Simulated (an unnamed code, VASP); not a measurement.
# Cross-check of Sr2H3I between VASP and the unnamed code

Aim: how closely do two programs agree when they are given the same cell, functional and k mesh? The cell is taken from a series of runs on this material, whose earlier steps may have relaxed, scaled, displaced or heated it; both programs get it as it stands.

Calculated with the unnamed code; plane waves, with VASP 6.6.1 beside it; G0W0 gap at LDA.

**1. Set-up**

Symmetry: P-3m1, No. 164, trigonal system. Conventional cell: a = 4.243 Å, b = 4.243 Å, c = 7.683 Å, α = 90.00°, β = 90.00°, γ = 120.00°. Sr has 7 H at 2.47 to 2.81 Å and 3 I at 3.48 Å nearest. H has 6 H at 2.68 Å and 6 Sr at 2.81 Å nearest. Nearest to H lie 4 Sr at 2.47 Å. Nearest to I lie 6 Sr at 3.48 Å. Farther neighbours and most contacts between anions are not listed.

Coordinates:

```xyz
6
Lattice="4.2427 0.0000 0.0000 -2.1214 3.6743 0.0000 0.0000 0.0000 7.6827" Properties=species:S:1:pos:R:3 pbc="T T T"
Sr    2.1214    1.2248    5.2139
Sr    0.0000    2.4495    2.4688
H     0.0000    0.0000    3.8414
H     2.1214    1.2248    2.7447
H     0.0000    2.4495    4.9381
I     0.0000    0.0000    0.0000
```

**2. VASP: G0W0 gap, LDA**

Quasiparticle shifts depend on high empty states and on the cores, so they are the hardest test of two PAW sets.

Lines of VASP's logs that name or quote its potential files are left out.

The run reads the wave functions of an earlier VASP run, which isn't shown here.

File INCAR:

```
SYSTEM = Sr2H3I
PREC = Accurate
ENCUT = 320
ISMEAR = 0
SIGMA = 0.01
LREAL = .FALSE.
GGA = CA
NBANDS = 230
ALGO = EVGW0
NELMGW = 1
ENCUTGW = 176.87
NOMEGA = 64
PRECFOCK = Fast
NBANDSGW = 23
LWAVE = .FALSE.
LCHARG = .FALSE.
```

File POSCAR:

```
Sr2H3I
1.0
    4.2427287671      0.0000000000      0.0000000000
   -2.1213643835      3.6743108937      0.0000000000
    0.0000000000      0.0000000000      7.6827474300
Sr H I
2 3 1
Direct
    0.6666666667      0.3333333333      0.6786552900
    0.3333333333      0.6666666667      0.3213447100
    0.0000000000      0.0000000000      0.5000000000
    0.6666666667      0.3333333333      0.3572515000
    0.3333333333      0.6666666667      0.6427485000
    0.0000000000      0.0000000000      0.0000000000
```

File KPOINTS:

```
Automatic mesh
0
Gamma
3 3 2
0 0 0
```

PAW data sets: Sr_sv_GW, H_GW and I_GW (LDA family, release 64).

Started as:

```sh
export OMP_NUM_THREADS=3
mpirun -np 1 vasp_std
```

Numbers of over 12 decimals in the logs are rounded to 6 here.

Output:

```text
[banner, memory and clock lines left out]
running    1 mpi-ranks, on    1 nodes
 distrk:  each k-point on    1 cores,    1 groups
 distr:  one band on    1 cores,    1 groups
 Offloading initialized ...    1 GPUs detected
 POSCAR found type information on POSCAR SrH I
 POSCAR found :  3 types and       6 ions
|                                                                             |
|           W    W    AA    RRRRR   N    N  II  N    N   GGGG   !!!           |
|           W    W   A  A   R    R  NN   N  II  NN   N  G    G  !!!           |
|           W    W  A    A  R    R  N N  N  II  N N  N  G       !!!           |
|           W WW W  AAAAAA  RRRRR   N  N N  II  N  N N  G  GGG   !            |
|           WW  WW  A    A  R   R   N   NN  II  N   NN  G    G                |
|           W    W  A    A  R    R  N    N  II  N    N   GGGG   !!!           |
|                                                                             |
|     The default for ENCUTGWSOFT is different in this version of VASP.       |
|     please manually set ENCUTGWSOFT =176.87 in the INCAR file.              |
|                                                                             |

 LDA part: xc-table for (Slater(with rela. corr.)+CA(PZ))
 , standard interpolation
 found WAVECAR, reading the header
 POSCAR, INCAR and KPOINTS ok, starting setup
 FFT: planning ... GRIDC
 FFT: planning ... GRID_SOFT
 FFT: planning ... GRID
 reading WAVECAR
 the WAVECAR file was read successfully
 initial charge from wavefunction

 The Fermi energy was updated, please check that it is located mid-gap
 values below the HOMO (VB) or above the LUMO (CB) will cause erroneous energies
 E-fermi :   4.8453

 calculate exact exchange contribution
 the WAVEDER file was read successfully
energies w=
    0.000    0.000    0.758    0.000    1.514    0.000    2.267    0.000
    3.015    0.000    3.756    0.000    4.490    0.000    5.216    0.000
    5.932    0.000    6.639    0.000    7.337    0.000    8.024    0.000
    8.702    0.000    9.371    0.000   10.032    0.000   10.685    0.000
   11.331    0.000   11.971    0.000   12.607    0.000   13.239    0.000
   13.868    0.000   14.496    0.000   15.125    0.000   15.755    0.000
   16.389    0.000   17.028    0.000   17.673    0.000   18.327    0.000
   18.991    0.000   19.668    0.000   20.359    0.000   21.069    0.000
   21.798    0.000   22.551    0.000   23.331    0.000   24.142    0.000
   24.987    0.000   25.872    0.000   26.803    0.000   27.785    0.000
   28.827    0.000   29.936    0.000   31.124    0.000   32.400    0.000
   33.781    0.000   35.282    0.000   36.924    0.000   38.733    0.000
   40.737    0.000   42.977    0.000   45.500    0.000   48.367    0.000
   51.659    0.000   55.483    0.000   59.981    0.000   65.353    0.000
   71.881    0.000   79.983    0.000   90.300    0.000  103.875    0.000
  122.517    0.000  149.668    0.000  192.789    0.000  271.633    0.000
 responsefunction array rank=     659
 LDA part: xc-table for (Slater(with rela. corr.)+CA(PZ))
 , standard interpolation

 allocating  64 responsefunctions rank=   659
 shmem allocating  64 responsefunctions rank=   659
 response function shared by NCSHMEM nodes    1
 Doing            64  frequencies on each core in blocks of            64
NQ=   1    0.0000    0.0000    0.0000,
|.........|.........|.........|.........|.........|.........|.........|.........
 performed        179000 updates of chi_q(r,r)
 total number of BLAS operations        623.91 Gflops
NQ=   2    0.3333    0.0000    0.0000,
|.........|.........|.........|.........|.........|.........|.........|.........
 performed        485000 updates of chi_q(r,r)
 total number of BLAS operations       1653.64 Gflops
NQ=   3    0.3333    0.3333    0.0000,
|.........|.........|.........|.........|.........|.........|.........|.........
 performed        706000 updates of chi_q(r,r)
 total number of BLAS operations       2331.64 Gflops
NQ=   4    0.0000    0.0000    0.5000,
|.........|.........|.........|.........|.........|.........|.........|.........
 performed        885000 updates of chi_q(r,r)
 total number of BLAS operations       2920.08 Gflops
NQ=   5    0.3333    0.0000    0.5000,
|.........|.........|.........|.........|.........|.........|.........|.........
 performed       1191000 updates of chi_q(r,r)
 total number of BLAS operations       3930.84 Gflops
NQ=   6    0.3333    0.3333    0.5000,
|.........|.........|.........|.........|.........|.........|.........|.........
 performed       1412000 updates of chi_q(r,r)
 total number of BLAS operations       4635.42 Gflops
 resolving degeneracies of screened two electron integrals

 calculate QP shifts <psi_nk| G(iteration)W_0 |psi_nk>: iteration 1
 entering main loop
```

From OUTCAR (step 2):

```text
ion  position               nearest neighbor table
   1  0.667  0.333  0.679-   5 2.47   5 2.47   5 2.47   4 2.47   6 3.48   6 3.48   6 3.48
   2  0.333  0.667  0.321-   4 2.47   4 2.47   4 2.47   5 2.47   6 3.48   6 3.48   6 3.48
   3  0.000  0.000  0.500-
   4  0.667  0.333  0.357-   2 2.47   2 2.47   2 2.47   1 2.47
   5  0.333  0.667  0.643-   1 2.47   1 2.47   1 2.47   2 2.47
   6  0.000  0.000  0.000-   1 3.48   2 3.48   2 3.48   1 3.48   1 3.48   2 3.48

  LATTYP: Found a hexagonal cell.
 ALAT       =     4.2427287671
 C/A-ratio  =     1.8108033418

 Subroutine GETGRP returns: Found 12 space group operations
 (whereof 12 operations were pure point group operations)

The static configuration has the point symmetry D_3d.

 Found      6 irreducible k-points:

   k-points           NKPTS =      6   k-points in BZ     NKDIM =     18   number of bands    NBANDS=    230

   dimension x,y,z NGX =    28 NGY =   28 NGZ =   48
   dimension x,y,z NGXF=    56 NGYF=   56 NGZF=   96

   ENCUT  =  320.0 eV  23.52 Ry    4.85 a.u.   6.19  6.19 11.21*2*pi/ulx,y,z

   NELECT =      30.0000    total number of electrons

  energy-cutoff  :      320.00
  volume of cell :      119.77
      direct lattice vectors                 reciprocal lattice vectors
     4.242728767  0.000000000  0.000000000     0.235697367  0.136079938 -0.000000000
    -2.121364384  3.674310894  0.000000000     0.000000000  0.272159877  0.000000000
     0.000000000  0.000000000  7.682747430     0.000000000 -0.000000000  0.130161769

 k-points in reciprocal lattice and weights: Automatic mesh
   0.00000000  0.00000000  0.00000000       0.056
   0.33333333  0.00000000  0.00000000       0.333
   0.33333333  0.33333333  0.00000000       0.111
   0.00000000  0.00000000  0.50000000       0.056
   0.33333333  0.00000000  0.50000000       0.333
   0.33333333  0.33333333  0.50000000       0.111

 E-fermi :   4.8453

 QP shifts <psi_nk| G(iteration)W_0 |psi_nk>: iteration 1
 for sc-GW calculations column KS-energies equals QP-energies in previous step
 and V_xc(KS)=  KS-energies - (<T + V_ion + V_H > + <T+V_H+V_ion>^1  + <V_x>^1)
 k-point   1 :       0.0000    0.0000    0.0000
  band No.  KS-energies  QP-energies   sigma(KS)   V_xc(KS)     V^pw_x(r,r')   Z            occupation Imag(sigma)
    ...
     12       1.4007       0.4537     -12.3790     -11.1184     -14.2018       0.7512       2.0000       0.1295
     13       1.4271       0.5225     -12.7098     -11.5348     -14.3039       0.7700       2.0000       0.1124
     14       1.4271       0.5225     -12.7098     -11.5348     -14.3039       0.7700       2.0000       0.1124
     15       3.8249       2.8672     -11.9871     -10.7210     -13.3555       0.7565       2.0000       0.1001
     16       6.4654       7.2888      -8.0462      -9.0956      -4.2347       0.7846       0.0000      -0.1336
     17       6.5350       7.6152      -8.9688     -10.3597      -4.9091       0.7766       0.0000      -0.1431
     18       6.5350       7.6152      -8.9688     -10.3597      -4.9091       0.7766       0.0000      -0.1431
     19       6.6044       7.6277      -8.8719     -10.1865      -4.9093       0.7784       0.0000      -0.1383
    ...

 k-point   2 :       0.3333    0.0000    0.0000
  band No.  KS-energies  QP-energies   sigma(KS)   V_xc(KS)     V^pw_x(r,r')   Z            occupation Imag(sigma)
    ...
     12       0.3350      -0.6342     -11.9197     -10.5984     -14.2316       0.7336       2.0000       0.1820
     13       0.9969       0.0677     -12.4914     -11.2760     -14.1642       0.7644       2.0000       0.1181
     14       1.1132       0.1169     -12.2241     -10.8786     -14.3268       0.7405       2.0000       0.1472
     15       1.9840       1.0978     -11.7049     -10.5208     -13.4428       0.7484       2.0000       0.1297
     16       6.5386       7.4674      -8.3901      -9.5804      -4.4305       0.7803       0.0000      -0.1412
     17       6.8755       7.7764      -8.2972      -9.4506      -4.3417       0.7810       0.0000      -0.1424
     18       6.9678       8.0360      -9.0908     -10.4750      -4.9594       0.7717       0.0000      -0.1510
     19       7.1323       8.0254      -8.4339      -9.5797      -4.4851       0.7794       0.0000      -0.1447
    ...

 k-point   3 :       0.3333    0.3333    0.0000
  band No.  KS-energies  QP-energies   sigma(KS)   V_xc(KS)     V^pw_x(r,r')   Z            occupation Imag(sigma)
    ...
     12       0.0826      -0.8440     -12.2311     -11.0200     -13.9721       0.7652       2.0000       0.1259
     13       1.1273       0.2216     -11.4228     -10.1769     -13.6493       0.7269       2.0000       0.1758
     14       1.2627       0.2365     -12.4950     -11.1173     -14.6267       0.7448       2.0000       0.1443
     15       1.2627       0.2365     -12.4950     -11.1173     -14.6267       0.7448       2.0000       0.1443
     16       5.7526       6.6005      -8.1551      -9.2321      -4.3780       0.7873       0.0000      -0.1271
     17       5.7526       6.6005      -8.1551      -9.2321      -4.3780       0.7873       0.0000      -0.1271
     18       6.9588       8.0669      -8.8402     -10.2731      -4.6043       0.7734       0.0000      -0.1558
     19       8.1889       9.1904      -8.8800     -10.1876      -4.5753       0.7658       0.0000      -0.1784
    ...

 k-point   4 :       0.0000    0.0000    0.5000
  band No.  KS-energies  QP-energies   sigma(KS)   V_xc(KS)     V^pw_x(r,r')   Z            occupation Imag(sigma)
    ...
     12       0.7769      -0.1699     -12.5241     -11.2690     -14.4460       0.7543       2.0000       0.1374
     13       1.4112       0.5146     -12.6820     -11.5150     -14.2668       0.7683       2.0000       0.1123
     14       1.4112       0.5146     -12.6820     -11.5150     -14.2668       0.7683       2.0000       0.1123
     15       3.9381       2.9409     -12.2470     -10.9277     -13.6528       0.7558       2.0000       0.1003
     16       6.2233       7.0350      -7.6752      -8.7000      -3.9528       0.7921       0.0000      -0.1276
     17       6.3173       7.3015      -8.6844      -9.9429      -4.8075       0.7820       0.0000      -0.1331
     18       6.3173       7.3015      -8.6844      -9.9429      -4.8075       0.7820       0.0000      -0.1331
     19       7.1479       8.2570      -9.2952     -10.7373      -5.0698       0.7691       0.0000      -0.1581
    ...

[... 2 further parts left out ...]
```

**A fault in the set-up: too few frequencies**

The frequency grid of VASP's run of step 2 drew no warning, which doesn't mean that it is fine enough. The input set NOMEGA = 64 and nothing else about the grid, which reaches 272 eV with a spacing of 0.66 eV near 10 eV. Unless CSHIFT is set, fewer frequencies also mean a wider broadening of the response, and a wide broadening shifts the quasiparticle levels.

The rerun takes more frequencies, sets the end of the grid's dense part (OMEGAMAX), and fixes CSHIFT so that grid and broadening can be tested one at a time. After a fresh ground state and empty bands, the GW step runs with these changes:

```diff
-NOMEGA = 64
+NOMEGA = 384
+MAXMEM = 1400
+OMEGAMAX = 30
+CSHIFT = 0.2
```

MAXMEM only caps each rank's memory. Started by `mpirun -np 23 vasp_std`, it gives these band edges in OUTCAR:

```text
 k-point   4 :       0.0000    0.0000    0.5000
  band No.  KS-energies  QP-energies   sigma(KS)   V_xc(KS)     V^pw_x(r,r')   Z            occupation Imag(sigma)
    ...
     15       3.9381       2.9524     -12.2367     -10.9276     -13.6528       0.7530       2.0000       0.0312
    ...
 k-point   3 :       0.3333    0.3333    0.0000
  band No.  KS-energies  QP-energies   sigma(KS)   V_xc(KS)     V^pw_x(r,r')   Z            occupation Imag(sigma)
    ...
     16       5.7526       6.5750      -8.1884      -9.2321      -4.3780       0.7879       0.0000      -0.0449
```

The series that tests it:

| run | NOMEGA | OMEGAMAX (eV) | CSHIFT (eV) | spacing near 10 eV (eV) | gap (eV) |
| --- | --- | --- | --- | --- | --- |
| first run | 64 | default | default | 0.66 | 3.660 |
| the same again | 64 | default | default | 0.66 | 3.660 |
| test | 192 | 30 | 0.4 | 0.30 | 3.640 |
| test | 192 | 30 | 0.2 | 0.30 | 3.626 |
| rerun | 384 | 30 | 0.2 | 0.15 | 3.623 |

Doubling the grid from 192 to 384 points moves the gap by 4 meV. Halving the broadening from 0.4 to 0.2 eV moves it by 14 meV. The rerun is thus converged in the frequency integration to about 0.02 eV. Differences are taken before rounding. The first run was on 1 × NVIDIA H100 80GB HBM3 (shared with other runs) with 1 MPI rank × 3 threads of AMD EPYC 7R13 (Zen 3), shared host. The new runs used another build of VASP 6.6.1, on 23 MPI ranks of AMD EPYC (Zen 3) in a virtual machine, shared host.

The quasiparticle gap on this mesh is 3.62 eV, not 3.66 eV: the first grid put it 0.04 eV (1 %) too high. The smallest direct gap goes from 4.09 to 4.06 eV. Any other number that rests on VASP's first quasiparticle levels is still that of the coarse grid. Convergence in the bands, the response cutoff and the k mesh is a separate matter, which this test doesn't settle.

(Part 1 of 2 ends here.)

[Lines on the potential files, build, host, timing and source positions are cut from VASP's logs without a mark.]

[Logs are printed without paths, hosts, clocks, repeated set-up lines and the standing remarks that a program may print on its own settings, such as how far it seeks lower states.]

[Hosts, paths, dates, database ids (printed as entryN), source tags and the programs' standing remarks are cut or masked in the printed files.]
